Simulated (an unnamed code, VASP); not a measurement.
# LiPS3: VASP beside the unnamed code, part 2 of 2

Aim: how closely do two programs agree when they are given the same cell, functional and k mesh? The cell is taken from a series of runs on this material, whose earlier steps may have relaxed, scaled, displaced or heated it; both programs get it as it stands.

VASP 6.6.1 and the unnamed code.

So far: Starting point; VASP: G0W0 gap, LDA.

**3. The unnamed code: G0W0 gap, LDA**

Level of this step: the unnamed code beside VASP: G0W0 on Kohn-Sham DFT, plane waves, LDA (unnamed code).

The unnamed code runs on its PAW soft_1 files.

The same cell, functional (in two slightly different forms) and mesh now go to the unnamed code, which takes its cutoff from its data sets.

input.yaml

```yaml
crystal:
  lattice:
    - [5.5578, -3.5035, 0.0]
    - [5.5578, 3.5035, 0.0]
    - [-3.7957895619, 0.0, 5.3074392707]
  atoms:
    - { symbol: Li, position: [0.7591184309, 0.2408815691, 0.0] }
    - { symbol: Li, position: [0.2408815691, 0.7591184309, 0.0] }
    - { symbol: P, position: [0.1535229576, 0.1535229576, 0.5780140654] }
    - { symbol: P, position: [0.8464770424, 0.8464770424, 0.4219859346] }
    - { symbol: S, position: [0.2240344925, 0.7759655075, 0.5] }
    - { symbol: S, position: [0.7759655075, 0.2240344925, 0.5] }
    - { symbol: S, position: [0.197106774, 0.197106774, 0.3187113102] }
    - { symbol: S, position: [0.802893226, 0.802893226, 0.6812886898] }
    - { symbol: S, position: [0.3227742362, 0.3227742362, 0.940813349] }
    - { symbol: S, position: [0.6772257638, 0.6772257638, 0.059186651] }
kpoints:
  mp_grid: { grid: [2, 2, 2] }
hamiltonian:
  xc: lda
  pseudopotentials: { kind: paw, paw: { folder: soft_1 }, xc_functional: pbe }
scf:
  occupations: { method: fixed }
gw:
  n_empty_bands: 469
  ecut_chi: 100
  qp_bands: [v3, c3]
  qp_kpoints: band_edges
  screening: { model: contour_deformation }
```

Command:

```console
$ dft run input.yaml --threads 2 --pin off --max-ram 92160MiB --backend cuda --events-out ev --progress --plain --runs-dir out --devices 1 --max-vram 13GiB
```

Numbers of over 12 decimals in the logs are rounded to 6 here.

The program printed:

```text
GPUs: using 1 of 1 available (devices: 1).
Engine: dft, x86_64-unknown-linux-gnu
Pseudopotentials: kind: paw
Pseudopotential: Li, paw, valence charge 3, recommended cutoff 420 eV (normal), soft_1/Li.paw
Pseudopotential: P, paw, valence charge 5, recommended cutoff 420 eV (normal), soft_1/P.paw
Pseudopotential: S, paw, valence charge 6, recommended cutoff 420 eV (normal), soft_1/S.paw
Functional definition: SPW92
  exchange = slater_x
  correlation = pw_c
device memory: the entry about to start is reckoned to put 1.9 GiB on a device that reports 30.8 GiB free (of which the cap on the GPU budget leaves the run 13.0 GiB)
GPU FFT provider: cuFFT
GPU libraries: cuBLAS 13.8.2, cuFFT 12.4.0, cuSOLVER 12.3.4
Crystal: 10 atoms, lattice volume = 206.690 Å³
Basis set: ecut = 420 eV, 3981 PW (Γ)
Bands: 36, of which v1, the nominal top of the filled ones, is band 26 counted from 1 (25 counted from 0)
Symmetry: 4 space group operations
Space group: C2/m (ITA 12), of the structure as read, at distance tolerance 5.9e-5 Å
k-points: 6 of 8
Non-local potential: Li, projectors of the file, l = 0: 3, l = 1: 2, l = 2: 1
Non-local potential: P, projectors of the file, l = 0: 2, l = 1: 2, l = 2: 1
Non-local potential: S, projectors of the file, l = 0: 2, l = 1: 2, l = 2: 1
PAW form: soft (Blöchl's): semilocal exchange-correlation on the pseudo side does not see the compensation charge
PAW frozen core: P, regenerated for the run's functional, and the local potential with it (the file was generated under x = pbe(κ = 0.804, μ = 0.219515), c = pbe(β = 0.066725))
PAW frozen core: S, regenerated for the run's functional, and the local potential with it (the file was generated under x = pbe(κ = 0.804, μ = 0.219515), c = pbe(β = 0.066725))
PAW one-centre angular grid: Li, 110 points (default); XC on 64 Gauss nodes
PAW one-centre angular grid: P, 110 points (default); XC on 64 Gauss nodes
PAW one-centre angular grid: S, 110 points (default); XC on 64 Gauss nodes
Initial density: superposition of atomic densities (chi_scale 0.1, normalization cell, long waves kept (reshape's long-wave potential 0.03 eV rms))
Initial wavefunctions: pseudopotential atomic-orbital guess
GPU buffer pool allocated for 91125 grid points (all kernels)
GPU transforms: local potential and band sums: pruned to the plane-wave sphere, on 45×45×45
Functional: x = slater, c = lda
SCF iter   1: F=—  HF=-7080.141422 eV  |F-HF|=—  |Δ(HF+E_count)|=         —  Δρ=4.33e-2  dr2=5.99e0  ethr=3.10e-3  ⟨swp⟩=5.3  Hψ=1052  notcnv=0  defer=42
preconditioner: auto → Resta (q_TF=auto, 2.168 Å⁻¹)  ε∞=4.0  [insulator: Δε(μ)=2.519 eV  Ē_g=10.286 eV  n_scr=34 (ndim 8)  ℏωp=17.9 eV  f_vac=0.000  ε∞_Penn≈4.0]
SCF iter   2: F=—  HF=-7078.532964 eV  |F-HF|=—  |Δ(HF+E_count)|=    1.61e0  Δρ=2.12e-2  dr2=1.18e0  ethr=3.10e-3  ⟨swp⟩=3.0  Hψ=408  notcnv=0  defer=40
SCF iter   3: F=—  HF=-7078.143908 eV  |F-HF|=—  |Δ(HF+E_count)|=   3.89e-1  Δρ=4.75e-3  dr2=7.71e-2  ethr=2.26e-3  ⟨swp⟩=2.8  Hψ=326  notcnv=0  defer=47
SCF iter   4: F=—  HF=-7078.122706 eV  |F-HF|=—  |Δ(HF+E_count)|=   2.12e-2  Δρ=1.25e-3  dr2=5.37e-3  ethr=1.48e-4  ⟨swp⟩=3.0  Hψ=401  notcnv=0  defer=43
SCF iter   5: F=—  HF=-7078.122665 eV  |F-HF|=—  |Δ(HF+E_count)|=   4.17e-5  Δρ=4.10e-4  dr2=3.15e-4  ethr=1.03e-5  ⟨swp⟩=2.0  Hψ=367  notcnv=0  defer=48
SCF iter   6: F=—  HF=-7078.122706 eV  |F-HF|=—  |Δ(HF+E_count)|=   4.13e-5  Δρ=1.07e-4  dr2=4.31e-5  ethr=6.06e-7  ⟨swp⟩=2.0  Hψ=326  notcnv=0  defer=45
SCF iter   7: F=—  HF=-7078.122698 eV  |F-HF|=—  |Δ(HF+E_count)|=   7.51e-6  Δρ=2.92e-5  dr2=1.86e-6  ethr=8.29e-8  ⟨swp⟩=2.0  Hψ=310  notcnv=0  defer=39
SCF iter   8: F=—  HF=-7078.122699 eV  |F-HF|=—  |Δ(HF+E_count)|=   3.58e-7  Δρ=6.82e-6  dr2=1.46e-7  ethr=3.58e-9  ⟨swp⟩=2.2  Hψ=328  notcnv=0  defer=39
SCF iter   9: F=-7078.122699 eV  HF=-7078.122699 eV  |F-HF|=2.59e-9  |Δ(HF+E_count)|=   8.98e-9  Δρ=1.71e-6  dr2=8.18e-9  ethr=1.92e-10  ⟨swp⟩=16.0  Hψ=1260  notcnv=0
SCF 1 converged in 9 iterations: F = -7078.122699 eV  dr2 = 8.18e-9
  greatest PAW one-centre occupation: 1.000 electrons in one spin orbital (limit 2), on the Li atom at site 1 (counted from 0), in its partial waves of l = 0
device memory: the entry about to start is reckoned to put 2.5 GiB on a device that reports 31.6 GiB free (of which the cap on the GPU budget leaves the run 13.0 GiB)
NSCF: frozen V_eff on 6 k-points
the band table was solved once the SCF had ended and its energy, with any forces and stress, was formed, with the checks that follow a solve (983 applications of the Hamiltonian). They found nothing against the state; the energy, forces and stress were not computed again (output.eigenvalues in the input reference)
device memory: the entry about to start is reckoned to put 3.5 GiB on a device that reports 31.5 GiB free (of which the cap on the GPU budget leaves the run 13.0 GiB)
NSCF: frozen V_eff on 6 k-points
G₀W₀ screening: q 1/6
[... further progress lines ...]
device memory: the entry about to start is reckoned to put 0.8 GiB on a device that reports 26.0 GiB free (of which the cap on the GPU budget leaves the run 13.0 GiB)
NSCF: frozen V_eff on 1 k-points
device memory: the entry about to start is reckoned to put 0.8 GiB on a device that reports 26.0 GiB free (of which the cap on the GPU budget leaves the run 13.0 GiB)
NSCF: frozen V_eff on 1 k-points
device memory: the entry about to start is reckoned to put 0.8 GiB on a device that reports 26.0 GiB free (of which the cap on the GPU budget leaves the run 13.0 GiB)
NSCF: frozen V_eff on 1 k-points
SCF converged after 9 iterations
Free energy (F): -7078.122699 eV
Harris-Foulkes:  -7078.122699 eV  (|F-HF|=2.59e-9)
Internal energy: -7078.122699 eV  (E = F + TS)
E sigma→0 (E₀):  -7078.122699 eV
Fermi energy:    3.647429 eV
--- Per-component energies (eV) ---
  E_band       = -266.406986
  E_kinetic    = 810.366594
  E_local      = -1411.588791  (includes V_loc(G=0)·N_el)
  E_nonlocal   = 239.886494
  E_hartree    = 424.313630
  E_xc         = -691.044552
  E_vxc        = -643.021073  (∫ρ·V_xc dr)
  E_paw        = -4562.406172  (= ΣΔE_a)
  E_vpaw       = -110.677921  (= ΣTr[D̂ρ^β])
  E_aug_tail   = 0.000508  (compensation charges beyond the density's cutoff)
  E_ewald      = -1888.804300
  E_core_change = 1.153889  (= ΣΔE_core)
  E_smearing   = -0.000000  (= −TS)
  E_closure    = 0.000000  (closes the sum)
  Σ components = -7078.122699   (vs F -7078.122699, Δ=0.00e0)
--- Band table (eV; the first three rows and the last of 6) ---
  k-point 0: bands = [... 22 lower, 2.8091, 3.1032, 3.1786, 3.6474, 5.6483, 6.1852, 6.4285, 7.2877, ... 6 higher]
  k-point 1: bands = [... 22 lower, 2.8804, 2.8922, 2.9200, 2.9282, 5.2398, 6.0684, 6.2918, 7.3959, ... 6 higher]
  k-point 2: bands = [... 22 lower, 2.5786, 2.8896, 3.0054, 3.1268, 5.4539, 6.3981, 6.6263, 7.2540, ... 6 higher]
  k-point 5: bands = [... 22 lower, 2.8656, 2.9019, 2.9552, 3.1385, 5.9700, 6.2000, 7.0113, 7.2684, ... 6 higher]
--- G₀W₀: contour deformation, 7 samples at zero and on the imaginary axis and 1 off it, 8 q-points, 469 empty bands' worth ---
  eigenvalues of the whole cell's RPA ε∞ on this k-mesh (on a slab, of 1 + 4πα/V) = 4.9622, 5.2080, 6.8178; static W/v taken at q = 0 is 0.177969
  gw.qp_kpoints: band_edges: 6 of 6 stored k-points solved, in 1 pass; an edge of the gap read off the rows below is read off those points alone
    ik  band        ε_KS         Σx   Σc(E_QP)       V_xc       Z   E_QP_lin       E_QP  E_QP is
     0    24      3.1032   -18.0622     2.0707   -15.4365  0.7401     2.5417     2.5483  root
     0    25      3.1786   -17.7188     2.0420   -15.1257  0.7392     2.6208     2.6275  root
     0    26      3.6474   -18.4157     2.2473   -15.5566  0.7407     3.0279     3.0357  root
     0    27      5.6483   -10.2440    -3.9962   -15.0022  0.7467     6.4247     6.4104  root
     0    28      6.1852    -9.1516    -3.9756   -13.8651  0.7587     6.9344     6.9231  root
     0    29      6.4285   -10.2532    -4.4013   -15.5773  0.7566     7.3707     7.3512  root
     1    24      2.8922   -17.7981     2.4464   -14.7029  0.7311     2.2318     2.2434  root
     1    25      2.9200   -17.8159     2.2131   -15.0154  0.7369     2.3246     2.3327  root
     1    26      2.9282   -17.7977     2.3841   -14.7935  0.7340     2.2982     2.3081  root
     1    27      5.2398    -9.5636    -4.0855   -14.4520  0.7531     6.0564     6.0427  root
     1    28      6.0684    -7.7140    -4.0617   -12.5294  0.7708     6.8331     6.8221  root
     1    29      6.2918    -8.8244    -4.0703   -13.6396  0.7571     7.0492     7.0367  root
     2    24      2.8896   -17.7164     2.4251   -14.6473  0.7327     2.2345     2.2456  root
     2    25      3.0054   -17.7631     2.3220   -14.8066  0.7355     2.3610     2.3711  root
     2    26      3.1268   -17.9655     2.2736   -15.0858  0.7368     2.5120     2.5206  root
     2    27      5.4539    -9.2922    -4.1397   -14.2396  0.7545     6.2759     6.2616  root
     2    28      6.3981    -8.6992    -4.0507   -13.4840  0.7570     7.1447     7.1322  root
     2    29      6.6263    -9.6432    -4.3708   -14.8997  0.7532     7.5314     7.5120  root
     3    24      2.8832   -17.6979     2.4094   -14.6441  0.7327     2.2278     2.2389  root
     3    25      3.0004   -18.0021     2.3401   -15.0401  0.7354     2.3692     2.3786  root
     3    26      3.2984   -18.1847     2.3178   -15.2473  0.7385     2.6701     2.6788  root
     3    27      5.6070    -9.4868    -4.1643   -14.4573  0.7503     6.4288     6.4132  root
     3    28      6.5673    -8.7955    -4.2234   -13.8368  0.7586     7.4010     7.3852  root
     3    29      6.5889    -9.3150    -4.1287   -14.2087  0.7523     7.3677     7.3538  root
[...]
4    28      6.6664    -8.7224    -4.1463   -13.5944  0.7554     7.4043     7.3921  root
     4    29      6.7302    -9.1252    -4.4833   -14.5102  0.7533     7.6528     7.6318  root
     5    24      2.9019   -17.8815     2.3592   -14.9077  0.7316     2.2778     2.2873  root
     5    25      2.9552   -17.7777     2.3195   -14.8308  0.7351     2.3183     2.3279  root
     5    26      3.1385   -18.1844     2.3707   -15.1836  0.7370     2.4993     2.5085  root
     5    27      5.9700    -9.9219    -4.1853   -14.9194  0.7450     6.8002     6.7822  root
     5    28      6.2000    -8.7815    -4.0844   -13.6689  0.7646     7.0160     7.0029  root
     5    29      7.0113    -9.2466    -4.2756   -14.3048  0.7477     7.8113     7.7939  root
```

Run time: 19 s. Hardware: 1 × NVIDIA H100 80GB HBM3 (shared by up to 6 runs) with 2 threads of AMD EPYC 7R13 (Zen 3), shared host; peak memory 1.5 GiB.

In the SCF lines HF is the Harris–Foulkes energy and dr2 the Hartree energy of the density residual, in eV; the loop may stop once dr2 is under the threshold and the program's other checks hold. Hψ counts applications of the Hamiltonian.

**4. Differences**

Known differences besides the potentials themselves: the two LDA forms differ slightly; fixed occupations in the unnamed code, narrow Gaussian smearing in VASP; the cutoff is 420 eV in the unnamed code and 460 eV in VASP; VASP's log shows a relativistic correction to its local exchange, the unnamed code's none; the unnamed code integrates over frequency by contour deformation, VASP on a grid of NOMEGA points; the unnamed code's G0W0 levels solve the quasiparticle equation, VASP's are linearised. Total energies have different zeros and are not compared.

Both answers:

| quantity | unnamed code | VASP | difference |
| --- | --- | --- | --- |
| G0W0 gap on the mesh (eV) | 3.01 | 3.06 | -0.06 |
| Kohn-Sham gap under it (eV) | 1.59 | 1.59 | 0.00 |

**5. Summary of results**

```json
{"difference in G0W0 gap on the mesh (G0W0 gap, LDA)": "-0.057 eV"}
```

In words: The difference in G0W0 gap on the mesh is -0.057 eV (G0W0 gap, LDA). Such differences can come from data sets, numerical settings and the points named under the comparisons, not from the functional's error against experiment.

**A fault in the set-up: too few frequencies**

The main run discussed here is shown in an earlier part, not in this one.

The frequency grid of VASP's G0W0 run drew no warning, which doesn't mean that it is fine enough. NOMEGA = 64 has to cover frequencies up to 191 eV, and near 10 eV its points are 0.60 eV apart. Unless CSHIFT is set, fewer frequencies also mean a wider broadening of the response, and a wide broadening shifts the quasiparticle levels.

The rerun takes more frequencies, sets the end of the grid's dense part (OMEGAMAX), and fixes CSHIFT so that grid and broadening can be tested one at a time. After a fresh ground state and empty bands, the GW step runs with these changes:

```diff
-NOMEGA = 64
+NOMEGA = 384
+MAXMEM = 1400
+OMEGAMAX = 30
+CSHIFT = 0.2
```

MAXMEM only caps each rank's memory. Started by `mpirun -np 15 vasp_std`, it gives these band edges in OUTCAR:

```text
 k-point   1 :       0.0000    0.0000    0.0000
  band No.  KS-energies  QP-energies   sigma(KS)   V_xc(KS)     V^pw_x(r,r')   Z            occupation Imag(sigma)
    ...
     26       2.5576       1.9688     -14.1402     -13.3429     -16.2114       0.7386       2.0000       0.0369
    ...
 k-point   4 :       0.0000    0.0000    0.5000
  band No.  KS-energies  QP-energies   sigma(KS)   V_xc(KS)     V^pw_x(r,r')   Z            occupation Imag(sigma)
    ...
     27       4.1524       4.9681     -11.1241     -12.2142      -7.3445       0.7483       0.0000      -0.0492
```

The series that tests it:

| run | NOMEGA | OMEGAMAX (eV) | CSHIFT (eV) | spacing near 10 eV (eV) | gap (eV) |
| --- | --- | --- | --- | --- | --- |
| first run | 64 | default | default | 0.60 | 3.064 |
| the same again | 64 | default | default | 0.60 | 3.064 |
| test | 192 | 30 | 0.4 | 0.30 | 3.016 |
| test | 192 | 30 | 0.2 | 0.30 | 3.000 |
| rerun | 384 | 30 | 0.2 | 0.15 | 2.999 |

Doubling the grid from 192 to 384 points moves the gap by 1 meV. Halving the broadening from 0.4 to 0.2 eV moves it by 16 meV. So the frequency integration is now good to about 0.02 eV. The first run was on 1 × NVIDIA H100 80GB HBM3 (shared with other runs) with 1 MPI rank × 3 threads of AMD EPYC 7R13 (Zen 3), shared host. The new runs used another build of VASP 6.6.1, on 15 MPI ranks of AMD EPYC (Zen 3) in a virtual machine, shared host.

The quasiparticle gap on this mesh is 3.00 eV, not 3.06 eV: the first grid put it 0.06 eV (2 %) too high. The GW correction to the starting gap is +1.40 eV in place of +1.47 eV. Anything else that rests on VASP's first quasiparticle levels still carries the first grid's error. The reruns keep the bands, response cutoff and k mesh of the first, so they say nothing about convergence in those.

Beside the unnamed code, whose run is unchanged:

| quantity (eV) | unnamed code | VASP, first | VASP, rerun | difference, first | difference, rerun |
| --- | --- | --- | --- | --- | --- |
| G0W0 gap | 3.01 | 3.06 | 3.00 | -0.06 | +0.01 |

The two programs' G0W0 gaps were 0.06 eV apart, and now are 0.01 eV apart. Most of the first difference came from VASP's frequency grid.

[Lines on the potential files, build, host, timing and source positions are cut from VASP's logs without a mark.]

[Logs are printed without paths, hosts, clocks, repeated set-up lines and the standing remarks that a program may print on its own settings, such as how far it seeks lower states.]

[Hosts, paths, dates, database ids (printed as entryN), source tags and the programs' standing remarks are cut or masked in the printed files.]
